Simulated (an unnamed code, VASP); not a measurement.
## InAs: VASP beside the unnamed code

One calculation is typed for both programs; each brings its own data sets. How far apart do they land? The cell is taken from a series of runs on this material, whose earlier steps may have relaxed, scaled, displaced or heated it; both programs get it as it stands.

Calculated with the unnamed code; plane waves, with VASP 6.6.1 beside it; PBE.

## 1. The structure

The cell holds 2 atoms: 1 In and 1 As. Its edges and angles: a = 4.579 Å, b = 4.416 Å, c = 25.000 Å, α = 90.0°, β = 90.0°, γ = 121.2°. Vacuum lies along c.

Structure file:

```cif
data_structure
_symmetry_space_group_name_H-M 'P 1'
_symmetry_Int_Tables_number 1
_cell_length_a 4.5789
_cell_length_b 4.4164
_cell_length_c 25.0000
_cell_angle_alpha 90.000
_cell_angle_beta 90.000
_cell_angle_gamma 121.225
_cell_volume 432.32
loop_
_atom_site_label
_atom_site_type_symbol
_atom_site_fract_x
_atom_site_fract_y
_atom_site_fract_z
_atom_site_occupancy
In1 In 0.33051 0.66102 0.41205 1
As2 As 0.66949 0.33898 0.38795 1
```

## 2. The unnamed code: zone-centre phonons, PBE

The unnamed code runs on its PAW soft_1 files.

Second derivatives magnify differences that forces hide, and they need a tight electronic threshold.

input.yaml reads:

```yaml
crystal:
  lattice:
    - [4.5788951983, 0.0, 0.0]
    - [-2.2894475991, 3.7766091076, 0.0]
    - [0.0, 0.0, 25.0]
  atoms:
    - { symbol: In, position: [0.3305122812, 0.6610245625, 0.4120494814] }
    - { symbol: As, position: [0.6694877188, 0.3389754375, 0.3879505186] }
  periodic: [true, true, false]
kpoints:
  mp_grid: { grid: [9, 9, 1] }
hamiltonian:
  xc: pbe
  pseudopotentials: { kind: paw, paw: { folder: soft_1 } }
scf:
  occupations: { method: fixed }
output:
  eigenvalues: true
phonons:
  method: dfpt
```

Started as:

```bash
$ dft run input.yaml --threads 8 --pin off --max-ram 16384MiB --backend cpu --events-out ev --progress --plain --runs-dir out
```

Numbers of over 12 decimals in the logs are rounded to 6 here.

What it wrote:

```text
zone centre: on kpoints.mp_grid the ground state, and the responses unless they are solved on pairs of k-points, stand on 25 of the mesh's 81 k-points, reduced under 2 symmetry operations, with k and −k counted as one. Each operation leaves every solved displacement unchanged or reverses it
Engine: dft, x86_64-unknown-linux-gnu
Pseudopotentials: kind: paw
Pseudopotential: In, paw, valence charge 13, recommended cutoff 420 eV (normal), soft_1/In.paw
Pseudopotential: As, paw, valence charge 15, recommended cutoff 420 eV (normal), soft_1/As.paw
Functional definition: PBE
  parameter kappa = 0.804
  parameter beta = 0.066725
  exchange = pbe_x(kappa = kappa, mu = beta*pi^2/3)
  correlation = pbe_c(beta = beta)
Crystal: 2 atoms, lattice volume = 432.317 Å³
Basis set: ecut = 420 eV, 8497 PW (Γ), exchange–correlation on 64×64×360 points (8 copies of the dense FFT grid, shifted against one another)
Bands: 18, of which v1, the nominal top of the filled ones, is band 14 counted from 1 (13 counted from 0)
Symmetry: 2 space group operations
k-points: 25 of 81 (time reversal used)
Non-local potential: In, projectors of the file, l = 0: 2, l = 1: 2, l = 2: 2, l = 3: 1
Non-local potential: As, projectors of the file, l = 0: 2, l = 1: 2, l = 2: 3, l = 3: 1
PAW form: soft (Blöchl's): semilocal exchange-correlation on the pseudo side does not see the compensation charge
PAW one-centre angular grid: In, 590 points (default); XC on 64 Gauss nodes
PAW one-centre angular grid: As, 590 points (default); XC on 64 Gauss nodes
Initial density: superposition of atomic densities (neutral atoms: chi_scale 0, normalization atom)
Initial wavefunctions: pseudopotential atomic-orbital guess
Functional: x = pbe(κ = 0.804, μ = 0.219515), c = pbe(β = 0.066725)
SCF iter   1: F=—  HF=-10454.107396 eV  |F-HF|=—  |Δ(HF+E_count)|=         —  Δρ=1.19e-2  dr2=1.68e0  ethr=3.10e-3  ⟨swp⟩=5.8  Hψ=2248  notcnv=0  defer=48
preconditioner: auto → Resta (q_TF=auto, 1.729 Å⁻¹)  ε∞=1.3  [insulator: Δε(μ)=0.636 eV  Ē_g=13.373 eV  n_scr=38 (ndim 8)  ℏωp=7.6 eV  f_vac=0.787  ε∞_Penn≈1.3  vacuum switching on, ρ_ref=1.3e-2 e/Å³]
SCF iter   2: F=—  HF=-10453.845194 eV  |F-HF|=—  |Δ(HF+E_count)|=   2.62e-1  Δρ=6.87e-3  dr2=8.43e-1  ethr=3.10e-3  ⟨swp⟩=4.4  Hψ=1150  notcnv=0  defer=49
SCF iter   3: F=—  HF=-10453.708514 eV  |F-HF|=—  |Δ(HF+E_count)|=   1.37e-1  Δρ=3.59e-3  dr2=1.03e-1  ethr=3.01e-3  ⟨swp⟩=3.4  Hψ=757  notcnv=0  defer=50
SCF iter   4: F=—  HF=-10453.695912 eV  |F-HF|=—  |Δ(HF+E_count)|=   1.26e-2  Δρ=1.35e-3  dr2=8.95e-3  ethr=3.70e-4  ⟨swp⟩=3.1  Hψ=842  notcnv=0  defer=50
SCF iter   5: F=—  HF=-10453.695318 eV  |F-HF|=—  |Δ(HF+E_count)|=   5.95e-4  Δρ=2.95e-4  dr2=2.66e-4  ethr=3.19e-5  ⟨swp⟩=3.4  Hψ=816  notcnv=0  defer=50
SCF iter   6: F=—  HF=-10453.695472 eV  |F-HF|=—  |Δ(HF+E_count)|=   1.55e-4  Δρ=8.05e-5  dr2=1.74e-5  ethr=9.51e-7  ⟨swp⟩=2.6  Hψ=876  notcnv=0  defer=50
SCF iter   7: F=—  HF=-10453.695488 eV  |F-HF|=—  |Δ(HF+E_count)|=   1.58e-5  Δρ=2.28e-5  dr2=2.23e-6  ethr=6.21e-8  ⟨swp⟩=3.0  Hψ=926  notcnv=0  defer=50
SCF iter   8: F=—  HF=-10453.695517 eV  |F-HF|=—  |Δ(HF+E_count)|=   2.92e-5  Δρ=6.35e-6  dr2=1.25e-7  ethr=7.97e-9  ⟨swp⟩=2.6  Hψ=870  notcnv=0  defer=49
SCF iter   9: F=—  HF=-10453.695517 eV  |F-HF|=—  |Δ(HF+E_count)|=   7.29e-8  Δρ=1.12e-6  dr2=6.22e-9  ethr=4.48e-10  ⟨swp⟩=2.8  Hψ=865  notcnv=0  defer=49
SCF iter  10: F=—  HF=-10453.695517 eV  |F-HF|=—  |Δ(HF+E_count)|=  5.42e-10  Δρ=2.64e-7  dr2=3.39e-10  ethr=2.22e-11  ⟨swp⟩=3.0  Hψ=913  notcnv=0  defer=48
SCF iter  11: F=-10453.695517 eV  HF=-10453.695517 eV  |F-HF|=4.73e-11  |Δ(HF+E_count)|=  2.76e-10  Δρ=7.89e-8  dr2=5.79e-11  ethr=1.00e-12  ⟨swp⟩=20.3  Hψ=4131  notcnv=0
SCF 1 converged in 11 iterations: F = -10453.695517 eV  dr2 = 5.79e-11
  greatest PAW one-centre occupation: 0.999 electrons in one spin orbital (limit 2), on the As atom at site 1 (counted from 0), in its partial waves of l = 2
DFPT response loops at Γ: preconditioner auto → none (the input reference at scf.mixing.eps_inf says where Resta's filter doesn't serve); β = 0.50; Broyden in place of MSR1
SCF converged after 11 iterations
Free energy (F): -10453.695517 eV
Harris-Foulkes:  -10453.695517 eV  (|F-HF|=4.73e-11)
Internal energy: -10453.695517 eV  (E = F + TS)
E sigma→0 (E₀):  -10453.695517 eV
Fermi energy:    -5.020303 eV
--- Per-component energies (eV) ---
  E_band       = -657.445110
  E_kinetic    = 312.193137
  E_local      = -26268.226808  (includes V_loc(G=0)·N_el)
  E_nonlocal   = -66.490875
  E_hartree    = 12956.746302
  E_xc         = -211.444546
  E_vxc        = -160.367422  (∫ρ·V_xc dr)
  E_paw        = -6221.812505  (= ΣΔE_a)
  E_vpaw       = -388.046138  (= ΣTr[D̂ρ^β])
  E_aug_tail   = 0.000157  (compensation charges beyond the density's cutoff)
  E_ewald      = 9045.339621
  E_smearing   = -0.000000  (= −TS)
  E_closure    = -0.000000  (closes the sum)
  Σ components = -10453.695517   (vs F -10453.695517, Δ=0.00e0)
--- Band table (eV; the first three rows and the last of 25) ---
  k-point 0: bands = [... 10 lower, -15.2579, -7.1939, -5.3677, -5.0943, -4.6900, -1.7247 (-1.7248°), -0.3902, -0.2232]
  k-point 1: bands = [... 10 lower, -15.1709, -7.3968, -5.8752, -5.5506, -3.7791, -1.6605 (-1.6605°), -0.4967, -0.0765]
  k-point 2: bands = [... 10 lower, -14.9277, -8.2119, -6.0445, -5.9431, -3.2588, -1.7266 (-1.7265°), -0.3357, 0.2178]
  k-point 24: bands = [... 10 lower, -14.5249, -9.5213, -6.8201, -5.5299, -2.8045, -0.8248 (-0.8248°), -0.1455, 0.7978]
  ° read free of the cell's end (the report's vacuum.weakly_bound_levels)
--- Phonons (Γ-DFPT): 6 representative perturbations + reference, on 25 of 81 k-points (Σ response iterations 24) ---
  k mesh reduced under 2 symmetry operations, with k and −k counted as one. Each operation leaves every solved displacement unchanged or reverses it
  ASR residual: 9.974e-5 → 0.000e0 eV/Å²; symmetrization residual: 3.741e-5 eV/Å²
  ASR residual per site (eV/Å²): 9.97e-5 8.50e-5
  Γ frequencies (cm⁻¹): 0.00 0.00 0.00 113.65 200.06 206.93
  non-analytic LO–TO correction: not included (Born effective charges unavailable; polar crystals: no LO–TO splitting at Γ)
```

Wall time 13 s (8 threads of Intel Xeon Platinum 8581C at 2.30GHz (Emerald Rapids), shared host); peak memory 1.5 GiB.

In the SCF lines HF is the Harris–Foulkes energy and dr2 the Hartree energy of the density residual, in eV; the loop may stop once dr2 is under the threshold and the program's other checks hold. Hψ counts applications of the Hamiltonian.

(Continued in part 2 of 2.)

[Lines on the potential files, build, host, timing and source positions are cut from VASP's logs without a mark.]

[Logs are printed without paths, hosts, clocks, repeated set-up lines and the standing remarks that a program may print on its own settings, such as how far it seeks lower states.]

[Hosts, paths, dates, database ids (printed as entryN), source tags and the programs' standing remarks are cut or masked in the printed files.]

[VASP runs that did not converge can be left out without a line of their own.]
